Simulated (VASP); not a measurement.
# InSe: formation energy of a vacancy on the In site, part 2 of 2

Aim: the formation energy and local structure of a vacancy on the In site in InSe. The start is a cell from a database of measured crystal structures.

VASP 6.6.1, plane waves and PAW; the level of theory is named at each step.

So far. Step 6 (Reference Se): The run ended after 21 ionic steps, 0.127 eV below its first step, once forces and stress met EDIFFG = -0.02. Step 6 (Reference Se): Energy at zero smearing: -11.54989 eV.

The database entry behind the starting cell differs from later determinations by our own check (c about 1.7 % long), so it need not match the best structure at ambient conditions.

## (8) Going on with the relaxation

The relaxation goes on from its last finished geometry.

Contents of INCAR:

```
SYSTEM = In15Se16
PREC = Normal
ENCUT = 300
EDIFF = 1E-05
NELM = 120
ISMEAR = 0
SIGMA = 0.05
LREAL = Auto
ALGO = Fast
GGA = PS
NBANDS = 92
ISPIN = 2
MAGMOM = 0 0 0 0 0 0 0 0.6 0 0 0 0 0 0 0 0 0 0 0 0.6 0.6 0.6 0 0 0 0 0 0 0 0 0
LORBIT = 11
LWAVE = True
LCHARG = .TRUE.
NCORE = 4
IBRION = 1
NSW = 50
ISIF = 2
EDIFFG = -0.03
POTIM = 0.3
MAXMIX = 40
ISYM = 0
```

Contents of POSCAR:

```
In15Se16
1.0
    8.0572075960      0.0000000000      0.0000000000
   -4.0286037980      6.9777464618      0.0000000000
    0.0000000000      0.0000000000     17.0140360000
In Se
15 16
Direct
    0.3228350096      0.6570130853      0.8463832951
    0.8350609329      0.1642314216      0.8482088008
    0.8389718596      0.6566242788      0.8484801042
    0.1667722032      0.3343250637      0.3312669950
    0.1658295186      0.8322554279      0.3302531179
    0.6671756901      0.3343705655      0.3310628325
    0.6665506751      0.8330814926      0.3304467539
    0.3381297430      0.1862716282      0.6307328679
    0.3533527126      0.6910295387      0.6831791307
    0.8276631082      0.1585621808      0.6806980848
    0.8370517798      0.6896188371      0.6842384727
    0.1672063162      0.3333971987      0.1681063065
    0.1669116148      0.8340958117      0.1666590544
    0.6662349103      0.3338763741      0.1678708833
    0.6655263602      0.8310180714      0.1671316506
    0.3330050231      0.1661626774      0.4070280034
    0.3330764822      0.6672164708      0.4069592713
    0.8331138304      0.1668212385      0.4064957811
    0.8337089641      0.6668274936      0.4070385856
    0.1950945296      0.2910375856      0.8645020501
    0.1655983843      0.8235122041      0.9183329746
    0.6044872474      0.2925617519      0.8705841634
    0.6637286714      0.8244954542      0.9168346931
    0.3337801156      0.1679632578      0.0923039164
    0.3315480522      0.6652473815      0.0919386605
    0.8336533698      0.1671628020      0.0931267920
    0.8335630927      0.6655368575      0.0916456251
    0.1585016778      0.3628352735      0.5977057134
    0.1638595084      0.8291556508      0.5977190317
    0.6948523428      0.3589598439      0.5995528623
    0.6682479740      0.8365004607      0.5941705458
```

Contents of KPOINTS:

```
Automatic mesh
0
Gamma
2 2 1
0 0 0
```

The projector-augmented-wave data sets are In and Se (PBE family, release 64).

Started as:

```bash
$ mpirun -np 4 vasp_std
```

Wall time 19 min (4 MPI ranks of AMD EPYC 7R43, shared host); peak memory 0.73 GiB.

Relaxation path (22 of 50):

```tsv
step	energy less that of the first step (eV)	largest force (eV/Å)
1	0.0000	0.0906
3	-0.0029	0.0583
6	-0.0068	0.0466
8	-0.0083	0.0391
10	-0.0096	0.0373
13	-0.0118	0.0324
15	-0.0140	0.0313
17	-0.0137	0.0312
20	-0.0158	0.0314
22	-0.0158	0.0334
24	-0.0181	0.0366
27	-0.0195	0.0382
29	-0.0190	0.0420
31	-0.0217	0.0380
34	-0.0199	0.0412
36	-0.0210	0.0361
38	-0.0190	0.0409
41	-0.0211	0.0356
43	-0.0192	0.0408
45	-0.0213	0.0370
48	-0.0186	0.0418
50	-0.0194	0.0362
```

The atoms that moved most (Å):

```tsv
atom	dx	dy	dz	length
Se20	0.027	-0.053	-0.074	0.095
Se22	-0.004	-0.047	-0.068	0.082
Se30	0.013	0.038	-0.025	0.047
In1	-0.002	-0.046	0.002	0.046
In10	0.002	0.045	-0.008	0.046
Se23	0.006	-0.040	-0.021	0.045
In8	0.007	0.042	-0.015	0.045
Se31	0.002	0.029	0.031	0.042
```

Final coordinates:

```
In Se
1.0
     8.05721    0.00000    0.00000
    -4.02860    6.97775    0.00000
     0.00000    0.00000   17.01404
In Se
15 16
Direct
  0.31927 0.65037 0.84649
  0.83363 0.15963 0.84813
  0.83716 0.65106 0.84776
  0.16623 0.33503 0.33203
  0.16582 0.83270 0.33116
  0.66752 0.33462 0.33207
  0.66658 0.83396 0.33092
  0.34202 0.19231 0.62986
  0.35289 0.69337 0.68339
  0.83115 0.16507 0.68024
  0.83828 0.69227 0.68466
  0.16710 0.33345 0.16863
  0.16706 0.83501 0.16760
  0.66534 0.33344 0.16867
  0.66546 0.83129 0.16744
  0.33285 0.16684 0.40773
  0.33390 0.66836 0.40765
  0.83277 0.16636 0.40766
  0.83340 0.66801 0.40767
  0.19458 0.28341 0.86018
  0.16292 0.81806 0.91818
  0.60065 0.28588 0.86660
  0.66156 0.81876 0.91562
  0.33351 0.16796 0.09239
  0.33181 0.66608 0.09279
  0.83311 0.16713 0.09357
  0.83360 0.66586 0.09271
  0.15997 0.36646 0.59629
  0.16515 0.83396 0.59850
  0.69919 0.36439 0.59809
  0.67062 0.84066 0.59596
```

The run used up its steps with a largest force of 0.04 eV/Å at its last finished step, short of the threshold. The session accepts it under a looser, picked bar, without proof that a minimum is near.

## (9) Relaxing the defect, charge -1

This step: PBEsol; plane waves and PAW (In, Se) (VASP 6.6.1).

This cell carries charge -1, set by NELECT and balanced by a uniform background.

Contents of INCAR:

```
SYSTEM = In15Se16
PREC = Normal
ENCUT = 300
EDIFF = 1E-05
NELM = 120
ISMEAR = 0
SIGMA = 0.05
LREAL = Auto
ALGO = Fast
GGA = PS
NELECT = 142
NBANDS = 92
LORBIT = 11
LWAVE = True
LCHARG = .FALSE.
NCORE = 4
IBRION = 2
NSW = 50
ISIF = 2
EDIFFG = -0.03
POTIM = 0.4
MAXMIX = 40
ISYM = 0
```

Contents of POSCAR:

```
In15Se16
1.0
    8.0572075960      0.0000000000      0.0000000000
   -4.0286037980      6.9777464618      0.0000000000
    0.0000000000      0.0000000000     17.0140360000
In Se
15 16
Direct
    0.3333333300      0.6666666700      0.8314070600
    0.8333333300      0.1666666700      0.8314070600
    0.8333333300      0.6666666700      0.8314070600
    0.1666666700      0.3333333300      0.3314070600
    0.1666666700      0.8333333300      0.3314070600
    0.6666666700      0.3333333300      0.3314070600
    0.6666666700      0.8333333300      0.3314070600
    0.3350890000      0.1722303400      0.6703680500
    0.3333333300      0.6666666700      0.6685929400
    0.8333333300      0.1666666700      0.6685929400
    0.8333333300      0.6666666700      0.6685929400
    0.1666666700      0.3333333300      0.1685929400
    0.1666666700      0.8333333300      0.1685929400
    0.6666666700      0.3333333300      0.1685929400
    0.6666666700      0.8333333300      0.1685929400
    0.3333333300      0.1666666700      0.4070062300
    0.3333333300      0.6666666700      0.4070062300
    0.8333333300      0.1666666700      0.4070062300
    0.8333333300      0.6666666700      0.4070062300
    0.1639075400      0.3279644800      0.9064527500
    0.1674545300      0.8345061700      0.9052743900
    0.6629725500      0.3341914200      0.9061832400
    0.6666666700      0.8333333300      0.9070062300
    0.3333333300      0.1666666700      0.0929937700
    0.3333333300      0.6666666700      0.0929937700
    0.8333333300      0.1666666700      0.0929937700
    0.8333333300      0.6666666700      0.0929937700
    0.1666666700      0.3333333300      0.5929937700
    0.1666666700      0.8333333300      0.5929937700
    0.6666666700      0.3333333300      0.5929937700
    0.6666666700      0.8333333300      0.5929937700
```

KPOINTS is that of step 8.

Started as:

```bash
$ mpirun -np 4 vasp_std
```

Wall time 12 min (4 MPI ranks); peak memory 0.71 GiB; 47 min of CPU time.

The steps of the relaxation (22 of 50):

```tsv
step	energy less that of the first step (eV)	largest force (eV/Å)
1	0.0000	0.7870
3	-0.1775	0.4906
6	-0.2230	1.2788
8	-0.3734	0.4771
10	-0.4197	0.4955
13	-0.4975	0.2909
15	-0.5329	0.1851
17	-0.5575	0.2626
20	-0.5895	0.2603
22	-0.6141	0.2080
24	-0.6676	0.2707
27	-0.6980	0.3664
29	-0.7152	0.5150
31	-0.7808	0.4093
34	-0.9062	0.4066
36	-0.8994	0.7257
38	-1.0927	0.3595
41	-1.1811	0.2773
43	-1.2072	0.1428
45	-1.2189	0.1323
48	-1.2245	0.0333
50	-1.2251	0.0275
```

The atoms that moved most (Å):

```tsv
atom	dx	dy	dz	length
In8	-0.006	-0.037	1.358	1.359
Se29	0.029	0.340	0.609	0.698
Se22	-0.261	-0.186	-0.601	0.681
Se28	0.289	-0.122	0.579	0.658
Se20	0.225	-0.150	-0.540	0.604
Se30	-0.219	-0.110	0.493	0.551
Se21	-0.040	0.254	-0.476	0.541
Se31	0.002	0.006	-0.231	0.231
```

Final coordinates:

```xyz
31
Lattice="8.0572 0.0000 0.0000 -4.0286 6.9777 0.0000 0.0000 0.0000 17.0140" Properties=species:S:1:pos:R:3 pbc="T T T"
In    0.0533    4.6808   14.1691
In    6.0233    1.0054   14.0835
In    3.9003    4.7033   14.1070
In    0.0188    2.3184    5.5569
In   -2.0129    5.8359    5.5525
In    4.0174    2.3198    5.5677
In    2.0156    5.8161    5.5558
In    2.0003    1.1648   12.7637
In    0.1384    4.7361   11.4401
In    6.0518    1.0678   11.3526
In    3.9389    4.7242   11.3782
In    0.0193    2.3198    2.7777
In   -2.0120    5.8359    2.7736
In    4.0147    2.3196    2.7872
In    2.0162    5.8160    2.7679
Se    2.0152    1.1626    6.8857
Se   -0.0036    4.6521    6.8367
Se    6.0484    1.1684    6.8415
Se    4.0359    4.6555    6.8409
Se    0.2240    2.1380   14.8825
Se   -2.0529    6.0767   14.9259
Se    3.7342    2.1456   14.8166
Se    1.9937    5.7993   15.6413
Se    2.0196    1.1679    1.4544
Se   -0.0056    4.6492    1.4941
Se    6.0433    1.1751    1.5002
Se    4.0378    4.6470    1.4970
Se    0.2890    2.2037   10.6679
Se   -1.9852    6.1545   10.6978
Se    3.8091    2.2162   10.5820
Se    2.0164    5.8207    9.8582
```

This step gave:

```yaml
electronic_cycles: 408
electrons: 142
free_energy_toten: -115.9985 eV
energy_at_zero_smearing: -115.9984 eV
fermi_energy: 2.561 eV
```

The run ended after 50 ionic steps, 1.225 eV below its first step, once the forces on the free atoms met EDIFFG = -0.03.

The 4 first neighbours (In and Se) lie 2.69 Å from the site on average (2.66 to 2.77) in the perfect crystal and 1.96 Å on average after the relaxation (-26.9 %, spread from 1.29 to 2.24 Å).

## (10) Relaxing the defect, charge -2, spin collinear

This step: PBEsol, spin-polarised, with small moments to start from; plane waves and PAW (In, Se) (VASP 6.6.1).

This cell carries charge -2, set by NELECT and balanced by a uniform background.

Edit INCAR of step 9 so:

```diff
@@ -10,4 +10,6 @@
 GGA = PS
-NELECT = 142
-NBANDS = 92
+NELECT = 143
+NBANDS = 96
+ISPIN = 2
+MAGMOM = 0 0 0 0 0 0 0 0.6 0 0 0 0 0 0 0 0 0 0 0 0.6 0.6 0.6 0 0 0 0 0 0 0 0 0
 LORBIT = 11
```

Edit POSCAR of step 9 so:

```diff
@@ -15,3 +15,3 @@
     0.6666666700      0.8333333300      0.3314070600
-    0.3350890000      0.1722303400      0.6703680500
+    0.3347440800      0.1680879200      0.6693167700
     0.3333333300      0.6666666700      0.6685929400
@@ -27,5 +27,5 @@
     0.8333333300      0.6666666700      0.4070062300
-    0.1639075400      0.3279644800      0.9064527500
-    0.1674545300      0.8345061700      0.9052743900
-    0.6629725500      0.3341914200      0.9061832400
+    0.1670838800      0.3321278600      0.9056466800
+    0.1686567400      0.8324875200      0.9066910600
+    0.6676717600      0.3361273700      0.9051260100
     0.6666666700      0.8333333300      0.9070062300
```

KPOINTS is that of step 9.

Started as:

```bash
$ mpirun -np 4 vasp_std
```

Run time: 22 min. Hardware: 4 MPI ranks; peak memory 0.76 GiB; 88 min of CPU time.

Relaxation path (22 of 46):

```tsv
step	energy less that of the first step (eV)	largest force (eV/Å)
1	0.0000	0.8101
3	-0.2010	0.4272
5	-0.2724	0.2632
7	-0.3290	0.2297
10	-0.3664	0.2527
12	-0.4011	0.2038
14	-0.4317	0.1979
16	-0.4735	0.3500
18	-0.5098	0.3404
20	-0.5360	0.3163
22	-0.6183	0.4278
25	-0.6907	0.3365
27	-0.7651	0.2672
29	-0.8295	0.3543
31	-0.9138	0.2531
33	-0.9567	0.2803
35	-0.9816	0.1452
37	-0.9885	0.0767
40	-0.9933	0.0415
42	-0.9948	0.0302
44	-0.9958	0.0318
46	-0.9964	0.0268
```

The atoms that moved most (Å):

```tsv
atom	dx	dy	dz	length
In8	-0.003	-0.014	1.331	1.331
Se20	0.227	-0.151	-0.575	0.636
Se22	-0.217	-0.174	-0.555	0.621
Se21	-0.008	0.248	-0.554	0.607
Se29	-0.003	0.296	0.490	0.572
Se30	-0.237	-0.110	0.465	0.533
Se28	0.232	-0.113	0.454	0.522
Se31	0.000	0.011	-0.263	0.264
```

Final coordinates:

```xyz
31
Lattice="8.0572 0.0000 0.0000 -4.0286 6.9777 0.0000 0.0000 0.0000 17.0140" Properties=species:S:1:pos:R:3 pbc="T T T"
In    0.0995    4.6884   14.0745
In    6.0456    1.0249   14.0500
In    3.9485    4.6915   14.0872
In    0.0220    2.3162    5.6142
In   -2.0154    5.8390    5.6112
In    4.0063    2.3170    5.6139
In    2.0116    5.8184    5.6112
In    2.0167    1.1589   12.7186
In    0.0914    4.7191   11.3352
In    6.0411    1.0832   11.3090
In    3.9323    4.7243   11.3465
In    0.0234    2.3151    2.8271
In   -2.0143    5.8393    2.8238
In    4.0042    2.3145    2.8272
In    2.0140    5.8155    2.8117
Se    2.0148    1.1621    6.9471
Se   -0.0061    4.6513    6.8871
Se    6.0426    1.1723    6.8855
Se    4.0312    4.6528    6.8865
Se    0.2350    2.1667   14.8336
Se   -2.0027    6.0569   14.8723
Se    3.8081    2.1715   14.8452
Se    2.0183    5.8004   15.5852
Se    2.0139    1.1627    1.4864
Se   -0.0087    4.6472    1.5443
Se    6.0425    1.1754    1.5496
Se    4.0367    4.6470    1.5452
Se    0.2317    2.2127   10.5429
Se   -2.0169    6.1104   10.5790
Se    3.7913    2.2156   10.5538
Se    2.0146    5.8259    9.8259
```

The run ended after 46 ionic steps, 0.996 eV below its first step, once the forces on the free atoms met EDIFFG = -0.03.

The 4 first neighbours (In and Se) lie 2.69 Å from the site on average (2.66 to 2.77) in the perfect crystal and 1.99 Å on average after the relaxation (-25.9 %, spread from 1.38 to 2.23 Å).

Levels at the Fermi energy are partly filled: the carrier is shared among close levels or spread over a band.

## (11) Putting the energies together

This step: point defect, PBEsol; plane waves and PAW (VASP 6.6.1).

This step runs nothing: it gathers the runs above.

Numbers from this step:

```yaml
formation_energy_of_the_neutral_defect: 2.898 eV
gap_of_the_host: 0.3878 eV
dielectric_constant_in_the_correction: 15.40
host_formation_enthalpy: -0.4549 eV/atom
```

Formation energies (In from its element), with the Fermi level at the valence top and at the conduction bottom (gap 0.39 eV):

```tsv
charge	at valence top (eV)	at conduction bottom (eV)	correction included (eV)
0	2.90	2.90	0.00
−1	2.17	1.78	0.07
−2	2.65	1.88	0.27
```

Fermi level (eV), lowest formation energy (eV) and a bar from the least value:
```
     0.00       2.17 ##############################
     0.04       2.13 ###########################
     0.07       2.10 #########################
     0.11       2.06 ######################
     0.14       2.03 ###################
     0.18       1.99 ################
     0.21       1.96 ##############
     0.25       1.92 ###########
     0.28       1.89 ########
     0.32       1.85 #####
     0.35       1.82 ###
     0.39       1.78
```

E_f is E(defect cell) less E(perfect cell), corrected for the atoms exchanged with their references. For charge q, q times the Fermi level (the perfect cell's valence-band top plus E_F) and an image-charge term are added.

References, in eV an atom: In -2.971 (crystal I4/mmm) and Se -3.850 (crystal P3_121). They were run at the supercell's cutoff and functional, without U, and count each element from its own phase.

By charge state:

```tsv
charge	formation energy, Fermi level at the valence-band top (eV)	of which image charge (eV)	shift of the far core potentials (eV)	moment (μB)	largest move from the displaced start (Å)
-2	2.653	0.265	-0.777	0.00	1.33
-1	2.168	0.066	-0.817	no spin	1.36
0	2.898	0.000	-0.442	0.40	0.93
```

The image-charge term is the point-charge Madelung energy over a dielectric constant of 15.40 (electrons and ions), scaled by 1 − (1 − 1/ε)/3. The potential shift aligns the single-particle levels and is not added to the energies; levels within 0.4 eV of an edge, or in cells whose shift exceeds 0.2 eV, are left out, since at this cell size they may be band states; some may be the defect's own. The shift reaches 0.82 eV here; since it is left out, levels between charges can be wrong by as much, and with them the order of the charges.

Levels between neighbouring charges run, above the valence-band top: (-1/-2) at 0.48 eV and (0/-1) at -0.73 eV. The gap of the perfect cell on its mesh is 0.39 eV; a level outside it means that one of its two charges is never the lower one for a Fermi level in the gap.

## (12) Defect, bad settings

This step: PBEsol, spin-polarised, with small moments to start from; plane waves and PAW (In, Se) (VASP 6.6.1).

As a lesson, the run is repeated with a fault in its input.

This cell carries charge -2, set by NELECT and balanced by a uniform background.

Contents of INCAR:

```
SYSTEM = In15Se16
PREC = Normal
ENCUT = 300
EDIFF = 1E-05
NELM = 82
ISMEAR = 0
SIGMA = 0.05
LREAL = Auto
ALGO = Eigenval
GGA = PS
NELECT = 143
NBANDS = 96
ISPIN = 2
MAGMOM = 0 0 0 0 0 0 0 0.6 0 0 0 0 0 0 0 0 0 0 0 0.6 0.6 0.6 0 0 0 0 0 0 0 0 0
LORBIT = 11
LWAVE = .FALSE.
LCHARG = .FALSE.
NCORE = 4
ISYM = 0
```

Contents of POSCAR:

```
In15Se16
1.0
    8.0572075960      0.0000000000      0.0000000000
   -4.0286037980      6.9777464618      0.0000000000
    0.0000000000      0.0000000000     17.0140360000
In Se
15 16
Direct
    0.3483055534      0.6719017637      0.8272284984
    0.8237707669      0.1468791751      0.8257904308
    0.8262352064      0.6723500216      0.8279754347
    0.1687051176      0.3319388846      0.3299721351
    0.1682624366      0.8368024550      0.3297972548
    0.6632638680      0.3320608118      0.3299542836
    0.6665885066      0.8338516763      0.3297968710
    0.3333426941      0.1660857722      0.7475368076
    0.3495027709      0.6763118085      0.6662249850
    0.8273981845      0.1552384891      0.6646890377
    0.8265730355      0.6770529432      0.6668898404
    0.1688015669      0.3317826866      0.1661645484
    0.1684272296      0.8368523127      0.1659683364
    0.6628268930      0.3316997451      0.1661658076
    0.6666840347      0.8334318180      0.1652601625
    0.3333369743      0.1665474607      0.4083186949
    0.3325361346      0.6665933783      0.4047910362
    0.8339652926      0.1680000745      0.4046943502
    0.8337235022      0.6668004656      0.4047530775
    0.1844243459      0.3105136094      0.8718456646
    0.1854502626      0.8680251437      0.8741190665
    0.6282383786      0.3112004877      0.8725277414
    0.6661345314      0.8312743556      0.9160188909
    0.3332613117      0.1666231948      0.0873616497
    0.3319281354      0.6660052426      0.0907669205
    0.8341726271      0.1684456006      0.0910788834
    0.8339876733      0.6659728448      0.0908198977
    0.1873051704      0.3171021751      0.6196561711
    0.1875288313      0.8757003695      0.6217797345
    0.6293072642      0.3175216620      0.6202970530
    0.6675014898      0.8349309119      0.5775185638
```

KPOINTS is that of step 10.

Started as:

```bash
$ mpirun -np 4 vasp_std
```

Wall time 34 s (4 MPI ranks); peak memory 0.7 GiB.

With this ALGO and no orbitals on file, nothing is iterated to self-consistency: the program ends without an error, and its numbers rest on random orbitals.

This is a single point on the relaxed geometry, 185618.9 meV an atom from the last step of the relaxation.

## (13) What came out

```json
{
  "formation energy at charge -2": "2.653 eV",
  "formation energy at charge -1": "2.168 eV",
  "formation energy at charge 0": "2.898 eV",
  "gap of the host": "0.388 eV",
  "host formation enthalpy": "-0.455 eV/atom"
}
```

In words: A vacancy on the In site costs 2.65 eV at charge -2, 2.17 eV at charge -1 and 2.90 eV at charge 0 with the Fermi level at the valence-band top, with every exchanged atom at the energy of its element. At charge -1: The 4 first neighbours (In and Se) lie 2.69 Å from the site on average (2.66 to 2.77) in the perfect crystal and 1.96 Å on average after the relaxation (-26.9 %, spread from 1.29 to 2.24 Å). At charge -2: The 4 first neighbours (In and Se) lie 2.69 Å from the site on average (2.66 to 2.77) in the perfect crystal and 1.99 Å on average after the relaxation (-25.9 %, spread from 1.38 to 2.23 Å). Of the charge states run, -1 is the lowest across the whole gap. Semilocal functionals make the gap too small, so transition levels near the band edges are uncertain. At charge -2 the unpaired carrier holds well under 1 μB and is spread over several levels, so that state is not a localised one at this level and the charge correction does not strictly apply between it and its neighbours. Atoms lie up to 2.05 Å apart between the charge states, so these are different structures, and each may be only a local minimum. The supercell of 32 atoms is small, so interactions between images remain. A relaxation stopped short of its threshold, at a residual force of 0.04 eV/Å, so the energy of that state, where it is used, is an upper bound.

## Going back to the unfinished relaxation

The relaxation in step 8 stopped after 50 ionic steps without meeting its force threshold of 0.03 eV/Å, because NSW = 50 allowed no more. The sign is a missing line: its log doesn't end with «reached required accuracy». So its last structure isn't yet a minimum, and its CONTCAR becomes the POSCAR of a further run.

The new tries, beside the failed run:

| run | outcome | wall time |
| --- | --- | --- |
| first run | not converged after 50 ionic steps | 19 min |
| a restart from CONTCAR | converged after 125 ionic steps | 35 min |

The first run was on 4 MPI ranks of AMD EPYC 7R43 (Zen 3), shared host. The rerun used another build of VASP 6.6.1, on 8 MPI ranks of AMD EPYC (Zen 3) in a virtual machine, shared host. The input that worked differs from the first in these lines:

```diff
-NSW = 50
+NSW = 200
+KPAR = 2
```

KPAR shares the k points among the ranks. Started by `mpirun -np 8 vasp_std`, it ends with:

```text
DAV:   1    -0.117832595243E+03   -0.23811E-03   -0.74638E-03  1488   0.181E-01    0.513E-02
RMM:   2    -0.117832621314E+03   -0.26071E-04   -0.37114E-04  1445   0.414E-02    0.223E-02
RMM:   3    -0.117832626469E+03   -0.51552E-05   -0.46222E-05   994   0.158E-02
 125 F= -.11783263E+03 E0= -.11782655E+03  d E =-.265862E-03  mag=     0.4040
 BRION: g(F)=  0.159E-03 g(S)=  0.000E+00 retain N=  2 mean eig= 3.94
 eig:   3.937  3.937
 reached required accuracy - stopping structural energy minimisation
 writing wavefunctions
```

Among its results: energy -117.8266 eV; no gap; pressure 0.04 GPa; moment of the cell 0.404 μB. The further steps changed the free energy by 0.0 meV for the cell. Wherever the unfinished run's energy is used above, it is off by that much.

[Lines on the potential files, build, host, timing and source positions are cut from VASP's logs without a mark.]

[Logs are printed without paths, hosts, clocks, repeated set-up lines and the standing remarks that a program may print on its own settings, such as how far it seeks lower states.]

[Hosts, paths, dates, database ids (printed as entryN), source tags and the programs' standing remarks are cut or masked in the printed files.]

[Runs that stopped without an error message from VASP are left out.]

[In band tables of VASP the shares of atoms and orbitals are scaled to a sum of 1 inside the atoms' spheres.]
